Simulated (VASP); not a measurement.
Wanted: the native input for a VASP 6.6.1 run.

| Quantity | Value |
| --- | --- |
| Task | G0W0 quasiparticle levels |
| Functional | LDA |
| Potentials or basis | VASP PAW LDA potentials, release 64 (C_GW, Si_GW) |
| Cutoff | 500 eV |
| k mesh | 4 × 4 × 4 |
| Occupations | gaussian, width 0.01 eV |
| Spin | no spin polarisation |
| Dipole correction | no |
| GW scheme | G0W0 |
| GW iterations | 1 |
| Cutoff of the response function | 60 |
| Frequency points | 48 |
| Empty bands | 58 |
| Further INCAR settings | ALGO = EVGW0; EDIFF = 1e-08; NBANDS = 66 |

The system is SiC.

```
CELL_PARAMETERS angstrom
1.54159 0.89004 5.32123
-1.54159 0.89004 5.32123
0.00000 -1.78007 5.32123
ATOMIC_POSITIONS crystal
C 0.44919 0.44919 0.44919
C 0.55081 0.55081 0.55081
Si 0.92547 0.92547 0.92547
Si 0.07453 0.07453 0.07453
```

One way to write it, as run:

POSCAR

```
SiC
1.0
    1.5415877827      0.8900361213      5.3212273245
   -1.5415877827      0.8900361213      5.3212273245
    0.0000000000     -1.7800722426      5.3212273245
C Si
2 2
Direct
    0.4491910690      0.4491910690      0.4491910690
    0.5508089310      0.5508089310      0.5508089310
    0.9254740595      0.9254740595      0.9254740595
    0.0745259405      0.0745259405      0.0745259405
```

INCAR.step1

```
PREC = Accurate
ENCUT = 500
EDIFF = 1E-8
ISMEAR = 0
SIGMA = 0.01
LREAL = False
LASPH = True
NELM = 60
ALGO = Normal
LWAVE = True
LCHARG = False
GGA = CA
```

INCAR.step2

```
PREC = Accurate
ENCUT = 500
EDIFF = 1E-8
ISMEAR = 0
SIGMA = 0.01
LREAL = False
LASPH = True
NELM = 1
ALGO = Exact
LWAVE = True
LCHARG = False
GGA = CA
NBANDS = 66
LOPTICS = True
ISTART = 1
```

INCAR.step3

```
PREC = Accurate
ENCUT = 500
EDIFF = 1E-8
ISMEAR = 0
SIGMA = 0.01
LREAL = False
LASPH = True
ALGO = EVGW0
LWAVE = False
LCHARG = False
GGA = CA
NELMGW = 1
NBANDS = 66
ENCUTGW = 60.0
NOMEGA = 48
PRECFOCK = Fast
ISTART = 1
NBANDSGW = 16
```

KPOINTS

```
Automatic mesh
0
Gamma
  4 4 4
```

Potentials or basis: VASP PAW LDA potentials, release 64 (C_GW, Si_GW).

Command:

```console
$ cat potpaw_LDA.64/C_GW/POTCAR potpaw_LDA.64/Si_GW/POTCAR > POTCAR
$ cp INCAR.step1 INCAR
$ mpirun -np 1 vasp_std > vasp.out
$ cp INCAR.step2 INCAR
$ mpirun -np 1 vasp_std > vasp.out
$ cp INCAR.step3 INCAR
$ mpirun -np 1 vasp_std > vasp.out
```

It gave:

The band gap on the k mesh, mean-field level is 0.44 eV, indirect (least direct gap 1.76 eV), the quasiparticle gap is 0.73 eV and the least direct quasiparticle gap is 2.34 eV.

Caveat: the k points lie up to 0.60 Å⁻¹ apart; screening cutoff and mesh are small and nothing is extrapolated, so the quasiparticle values aren't converged.

Run time: 7.1 min on 1 thread of Intel Xeon 6455B (shared host), peak memory 0.51 GiB.

Checking the settings:

The output of the VASP run above holds a warning:

```
Automatic setting of frequency mesh for GW failed. Frequency mesh
properly not suitable for determining QP energies. Consider
increasing number of kpoints.
```

The frequency grid, with NOMEGA = 48 and OMEGAMAX left to VASP, is too coarse for a Kohn–Sham gap of 0.44 eV. The warning speaks of k-points, but it appears when OMEGAMAX/NOMEGA is more than about half the Kohn–Sham gap, and a denser frequency grid ends it on the same k mesh.

The run was repeated with these lines in the INCAR, all else as before:

```
NOMEGA = 160
OMEGAMAX = 30
```

The warning no longer appears. A third run, with NOMEGA = 256, tests whether that is enough.

|  | first run | second run | third run |
| --- | --- | --- | --- |
| quasiparticle gap (eV) | 0.73 | 0.72 | 0.71 |
| least direct quasiparticle gap (eV) | 2.34 | 2.33 | 2.33 |

Here the coarse grid did little harm: the three values of the gap lie within 0.02 eV, and those of the direct gap within 0.01 eV. That could only be known by checking. The k mesh, the bands and the response cutoff are unchanged, so this says nothing about their convergence.

All runs used VASP 6.6.1, the later ones in a build with local bug fixes that don't change this comparison. The second took 5.8 min on one core of an Intel Xeon Platinum 8375C, on a shared host.
